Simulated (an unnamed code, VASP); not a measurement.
# Cross-check of SnTeSe between VASP and the unnamed code, part 2 of 2

Wanted: the spread between two codes on one cell, functional and k mesh. The cell is taken from a series of runs on this material, whose earlier steps may have relaxed, scaled, displaced or heated it; both programs get it as it stands.

VASP 6.6.1 and the unnamed code.

So far: The structure; VASP: zone-centre phonons, PBE.

### Step 3. The unnamed code: zone-centre phonons, PBE

Level of this step: the unnamed code beside VASP: Kohn-Sham DFT, plane waves, PBE (unnamed code).

The unnamed code runs on its PAW soft_1 files.

The same cell, functional, mesh and smearing now go to the unnamed code, which takes its cutoff from its data sets.

File input.yaml:

```yaml
crystal:
  lattice:
    - [4.1922428927, 0.0, 0.0]
    - [-2.0961214463, 3.6305888439, 0.0]
    - [0.0, 0.0, 30.0]
  atoms:
    - { symbol: Sn, position: [0.0, 0.0, 0.334773247] }
    - { symbol: Se, position: [0.3333333333, 0.6666666667, 0.3850708312] }
    - { symbol: Te, position: [0.6666666667, 0.3333333333, 0.2768225883] }
  periodic: [true, true, false]
kpoints:
  mp_grid: { grid: [12, 12, 1] }
hamiltonian:
  xc: pbe
  pseudopotentials: { kind: paw, paw: { folder: soft_1 } }
scf:
  occupations: { method: methfessel_paxton, width: 0.2 }
output:
  eigenvalues: true
phonons:
  method: dfpt
```

Run with:

```bash
> dft run input.yaml --threads 8 --pin off --max-ram 16384MiB --backend cpu --events-out ev --progress --plain --runs-dir out
```

Numbers of over 12 decimals in the logs are rounded to 6 here.

The program printed:

```text
Engine: dft, x86_64-unknown-linux-gnu
Pseudopotentials: kind: paw
Pseudopotential: Sn, paw, valence charge 14, recommended cutoff 420 eV (normal), soft_1/Sn.paw
Pseudopotential: Se, paw, valence charge 16, recommended cutoff 420 eV (normal), soft_1/Se.paw
Pseudopotential: Te, paw, valence charge 16, recommended cutoff 420 eV (normal), soft_1/Te.paw
Functional definition: PBE
  parameter kappa = 0.804
  parameter beta = 0.066725
  exchange = pbe_x(kappa = kappa, mu = beta*pi^2/3)
  correlation = pbe_c(beta = beta)
Crystal: 3 atoms, lattice volume = 456.609 Å³
Basis set: ecut = 420 eV, 8783 PW (Γ), exchange–correlation on 60×60×432 points (8 copies of the dense FFT grid, shifted against one another)
Bands: 28, of which v1, the nominal top of the filled ones, is band 23 counted from 1 (22 counted from 0)
Symmetry: 6 space group operations
k-points: 43 of 144 (irreducible under 2 space group operations, time reversal used)
Non-local potential: Sn, projectors of the file, l = 0: 2, l = 1: 2, l = 2: 2, l = 3: 1
Non-local potential: Se, projectors of the file, l = 0: 2, l = 1: 2, l = 2: 3, l = 3: 1
Non-local potential: Te, projectors of the file, l = 0: 2, l = 1: 2, l = 2: 2, l = 3: 1
PAW form: soft (Blöchl's): semilocal exchange-correlation on the pseudo side does not see the compensation charge
PAW one-centre angular grid: Sn, 590 points (default); XC on 64 Gauss nodes
PAW one-centre angular grid: Se, 590 points (default); XC on 64 Gauss nodes
PAW one-centre angular grid: Te, 590 points (default); XC on 64 Gauss nodes
Initial density: superposition of atomic densities (neutral atoms: chi_scale 0, normalization atom)
Initial wavefunctions: pseudopotential atomic-orbital guess
Functional: x = pbe(κ = 0.804, μ = 0.219515), c = pbe(β = 0.066725)
iter 1 solved again at ethr=2.38e-3 eV; its pass at ethr=3.10e-3 eV (dr2=1.09e0 eV) is discarded
SCF iter   1: F=—  HF=-18474.081457 eV  |F-HF|=—  |Δ(HF+E_count)|=         —  Δρ=1.11e-2  dr2=1.10e0  ethr=2.38e-3  ⟨swp⟩=1.1  Hψ=9233  notcnv=0
preconditioner: auto → LDOS  [insulator: Δε(μ)=0.267 eV  Ē_g=8.750 eV  σ=0.200 eV  W_gap=0.89  n_scr=58 (ndim 8)  ℏωp=7.0 eV  f_vac=0.760  D(μ)=0.21/eV (n_scr^D=2)  ε∞_Penn≈1.6  β→1.0]
SCF iter   2: F=—  HF=-18474.751366 eV  |F-HF|=—  |Δ(HF+E_count)|=   6.70e-1  S|Δr|=    0.00e0  Δρ=1.53e-2  dr2=7.46e0  ethr=2.38e-3  ⟨swp⟩=4.6  Hψ=3352  notcnv=0  defer=15  recentre
SCF iter   3: F=—  HF=-18473.862027 eV  |F-HF|=—  |Δ(HF+E_count)|=   8.89e-1  S|Δr|=    0.00e0  Δρ=4.35e-3  dr2=1.10e-1  ethr=2.38e-3  ⟨swp⟩=4.7  Hψ=2826  notcnv=0  defer=18
SCF iter   4: F=—  HF=-18473.849131 eV  |F-HF|=—  |Δ(HF+E_count)|=   1.29e-2  S|Δr|=    0.00e0  Δρ=7.61e-4  dr2=1.94e-2  ethr=2.39e-4  ⟨swp⟩=2.8  Hψ=2109  notcnv=0  defer=18
SCF iter   5: F=—  HF=-18473.846035 eV  |F-HF|=—  |Δ(HF+E_count)|=   3.10e-3  S|Δr|=    0.00e0  Δρ=3.07e-4  dr2=8.93e-4  ethr=4.21e-5  ⟨swp⟩=3.1  Hψ=2160  notcnv=0  defer=18
SCF iter   6: F=—  HF=-18473.846158 eV  |F-HF|=—  |Δ(HF+E_count)|=   1.23e-4  S|Δr|=    0.00e0  Δρ=1.70e-4  dr2=5.44e-4  ethr=1.94e-6  ⟨swp⟩=3.0  Hψ=2380  notcnv=0  defer=18
SCF iter   7: F=—  HF=-18473.846054 eV  |F-HF|=—  |Δ(HF+E_count)|=   1.04e-4  S|Δr|=    0.00e0  Δρ=5.58e-5  dr2=2.23e-5  ethr=1.18e-6  ⟨swp⟩=2.5  Hψ=1660  notcnv=0  defer=18
SCF iter   8: F=—  HF=-18473.846053 eV  |F-HF|=—  |Δ(HF+E_count)|=   1.28e-6  S|Δr|=    0.00e0  Δρ=1.95e-5  dr2=2.04e-6  ethr=4.85e-8  ⟨swp⟩=3.0  Hψ=2424  notcnv=0  defer=18
SCF iter   9: F=—  HF=-18473.845997 eV  |F-HF|=—  |Δ(HF+E_count)|=   5.65e-5  S|Δr|=    0.00e0  Δρ=4.71e-6  dr2=7.29e-8  ethr=4.44e-9  ⟨swp⟩=3.2  Hψ=1940  notcnv=0  defer=18
SCF iter  10: F=—  HF=-18473.845997 eV  |F-HF|=—  |Δ(HF+E_count)|=   1.22e-7  S|Δr|=    0.00e0  Δρ=8.85e-7  dr2=6.26e-9  ethr=1.58e-10  ⟨swp⟩=2.6  Hψ=2337  notcnv=0  defer=18
SCF iter  11: F=—  HF=-18473.845997 eV  |F-HF|=—  |Δ(HF+E_count)|=   1.29e-8  S|Δr|=    0.00e0  Δρ=3.21e-7  dr2=2.12e-9  ethr=1.36e-11  ⟨swp⟩=3.4  Hψ=2186  notcnv=0  defer=18
SCF iter  12: F=—  HF=-18473.845997 eV  |F-HF|=—  |Δ(HF+E_count)|=  5.60e-10  S|Δr|=    0.00e0  Δρ=8.76e-8  dr2=2.00e-11  ethr=4.61e-12  ⟨swp⟩=2.1  Hψ=1414  notcnv=0  defer=18
SCF iter  13: F=-18473.845997 eV  HF=-18473.845997 eV  |F-HF|=2.40e-10  |Δ(HF+E_count)|=   1.06e-9  S|Δr|=    0.00e0  Δρ=2.70e-8  dr2=2.76e-12  ethr=1.00e-12  ⟨swp⟩=17.3  Hψ=8413  notcnv=0
SCF 1 converged in 13 iterations: F = -18473.845997 eV  dr2 = 2.76e-12
  greatest PAW one-centre occupation: 1.000 electrons in one spin orbital (limit 2), on the Se atom at site 1 (counted from 0), in its partial waves of l = 2
DFPT response loops at Γ: preconditioner auto → none (partly filled bands, converged f_vac=0.764); β = 0.50; Broyden in place of MSR1
SCF converged after 13 iterations
Stability not checked: this state was not tested for a lower state beside it, because cold or Methfessel-Paxton smearing, or corrected tetrahedra, fill the levels in a way that the test cannot read (fill_not_monotonic; see scf.lower_state_search)
Free energy (F): -18473.845997 eV
Harris-Foulkes:  -18473.845997 eV  (|F-HF|=2.40e-10)
Internal energy: -18473.852596 eV  (E = F + TS)
E sigma→0 (E₀):  -18473.847647 eV
Entropy (-TS):   0.006600 eV (2.200 meV/atom)
Fermi energy:    -5.659489 eV
Step filling:    the computed levels leave a gap of 0.2308 eV = 1.2 smearing widths at the electron count; against every level under it full and every level over it empty, smearing changes F+E_penalty+E_count by +2.598 meV and its σ→0 estimate by +0.948 meV
--- Per-component energies (eV) ---
  E_band       = -1378.456434
  E_kinetic    = 447.261278
  E_local      = -79085.554369  (includes V_loc(G=0)·N_el)
  E_nonlocal   = -143.534938
  E_hartree    = 39291.401818
  E_xc         = -330.536627
  E_vxc        = -268.722900  (∫ρ·V_xc dr)
  E_paw        = -11172.618883  (= ΣΔE_a)
  E_vpaw       = -910.709076  (= ΣTr[D̂ρ^β])
  E_aug_tail   = 0.000024  (compensation charges beyond the density's cutoff)
  E_ewald      = 32519.729100
  E_smearing   = 0.006600  (= −TS)
  E_closure    = -0.000000  (closes the sum)
  Σ components = -18473.845997   (vs F -18473.845997, Δ=0.00e0)
--- Band table (eV; the first three rows and the last of 43) ---
  k-point 0: bands = [... 19 lower, -6.7464, -6.5224, -5.7777, -5.7777, -5.1952, -3.2987, -2.1930, -2.1930, ... 1 higher]
  k-point 1: bands = [... 19 lower, -6.8842, -6.5053, -6.1934, -5.7712, -4.8244, -2.9446, -2.2159, -2.0550, ... 1 higher]
  k-point 2: bands = [... 19 lower, -7.1922, -6.8920, -6.4342, -5.8008, -4.4931, -2.7584, -1.7092 (-1.7092°), -1.6208, ... 1 higher]
  k-point 42: bands = [... 19 lower, -8.7308, -7.9782, -6.7321, -6.1185, -4.5109, -1.6307, -0.8734, -0.5733, ... 1 higher]
  ° read free of the cell's end (the report's vacuum.weakly_bound_levels)
--- Phonons (Γ-DFPT): 6 representative perturbations + reference, on 43 of 144 k-points (Σ response iterations 23) ---
  k mesh reduced under 2 symmetry operations, with k and −k counted as one. Each operation leaves every solved perturbation unchanged. A smaller set is not used because it would not reduce the number of displacements times k-points to solve
  ASR residual: 1.757e-4 → 0.000e0 eV/Å²; symmetrization residual: 1.981e-5 eV/Å²
  ASR residual per site (eV/Å²): 1.76e-4 3.65e-5 8.17e-5
  Γ frequencies (cm⁻¹): 0.00 0.00 0.00 76.19 76.19 100.27 100.27 132.38 199.76
  non-analytic LO–TO correction: not included (Born effective charges unavailable; polar crystals: no LO–TO splitting at Γ)
```

The job ended after 44 s (8 threads of AMD EPYC 7B13 (Zen 3), shared host; peak memory 2.5 GiB).

In the SCF lines HF is the Harris–Foulkes energy and dr2 the Hartree energy of the density residual, in eV; the loop may stop once dr2 is under the threshold and the program's other checks hold. Hψ counts applications of the Hamiltonian.

### Step 4. Differences

Known differences besides the potentials themselves: the unnamed code cuts the interaction across the vacuum, VASP repeats the sheet with a dipole correction (LDIPOL); the data sets hold 46 valence electrons in the unnamed code (on its PAW soft_1 files) and 26 in VASP; the cutoff is 420 eV in the unnamed code and 500 eV in VASP. Total energies have different zeros and are not compared.

Both answers:

| quantity | unnamed code | VASP | difference |
| --- | --- | --- | --- |
| frequency 1 of the sorted lists (cm⁻¹) | 0.0 | -39.9 | +39.9 |

That frequency is where the two lists differ most. Here are all the zone-centre modes by rising frequency (cm⁻¹; imaginary ones negative). Three are rigid translations and should lie at zero:

| program | modes |
| --- | --- |
| unnamed code | 0.0, 0.0, 0.0, 76.2, 76.2, 100.3, 100.3, 132.4, 199.8 |
| VASP | -39.9, -0.8, -0.8, 76.2, 76.2, 101.5, 101.5, 130.7, 193.1 |

Not compared: the zone-centre modes one by one (VASP has an acoustic mode far from zero). Where the cell holds vacuum, a pressure given here is an average over it and none of the material.

### Step 5. Summary of results

- difference in frequency 1 of the sorted lists (zone-centre phonons, PBE): 40 cm⁻¹

**Reading.** The difference in frequency 1 of the sorted lists is 40 cm⁻¹ (zone-centre phonons, PBE). The data sets hold unlike numbers of valence electrons (46 in the unnamed code and 26 in VASP), so part of the differences may come from the potentials. What causes the difference of the zone-centre phonons, PBE pair stays open here. Such differences can come from data sets, numerical settings and the points named under the comparisons, not from the functional's error against experiment.

### Rerun: the dipole correction in a response run

The run discussed here is shown in an earlier part, not in this one.

The input of VASP's phonon run of SnTeSe at PBE combines linear response (IBRION = 8) with the dipole correction (LDIPOL). VASP doesn't warn of that, but in this version the combination can spoil the modes that move atoms along the normal. The modes show it: a free slab can be moved in any direction at no cost, so three of them must be zero, yet only two lie within 10 cm⁻¹ of zero.

The rerun leaves the dipole correction out. Changes to INCAR:

```diff
-LDIPOL = .TRUE.
-IDIPOL = 3
-DIPOL = 0.5 0.5 0.332
-LVHAR = .TRUE.
-KPAR = 2
+KPAR = 8
```

KPAR shares the k points among the ranks. The runs of the test:

| run | LDIPOL |
| --- | --- |
| first run | on |
| rerun | off |
| finite displacements | on |

The modes in cm⁻¹, with imaginary ones negative and each column sorted, so that a row need not be the same vibration throughout:

| no. | first run | rerun | finite displacements | unnamed code, unchanged |
| --- | --- | --- | --- | --- |
| 1 | -39.9 | -0.8 | -0.5 | 0.0 |
| 2 | -0.8 | -0.8 | -0.5 | 0.0 |
| 3 | -0.8 | -0.3 | -0.2 | 0.0 |
| 4 | 76.2 | 76.2 | 76.2 | 76.2 |
| 5 | 76.2 | 76.2 | 76.2 | 76.2 |
| 6 | 101.5 | 101.4 | 101.2 | 100.3 |
| 7 | 101.5 | 101.4 | 101.2 | 100.3 |
| 8 | 130.7 | 132.5 | 132.8 | 132.4 |
| 9 | 193.1 | 200.5 | 201.0 | 199.8 |

Finite displacements (IBRION = 6) are an independent check, and do work with the dipole correction. Row by row, the rerun and that check differ by at most 0.5 cm⁻¹. The first run was on 2 MPI ranks of Intel Xeon 6975P-C (Granite Rapids), shared host. The new runs used another build of VASP 6.6.1, on 8 MPI ranks of AMD EPYC (Zen 4) in a virtual machine, shared host.

Row by row, the first run and the rerun differ most at no. 1 (-39.9 against -0.8 cm⁻¹) and no. 9 (193.1 against 200.5 cm⁻¹). Row by row, the rerun and the unnamed code differ by at most 1.2 cm⁻¹. The new values replace the first ones. The other numbers above are still those of the first settings.

[Lines on the potential files, build, host, timing and source positions are cut from VASP's logs without a mark.]

[Logs are printed without paths, hosts, clocks, repeated set-up lines and the standing remarks that a program may print on its own settings, such as how far it seeks lower states.]

[Hosts, paths, dates, database ids (printed as entryN), source tags and the programs' standing remarks are cut or masked in the printed files.]

[VASP runs that did not converge can be left out without a line of their own.]
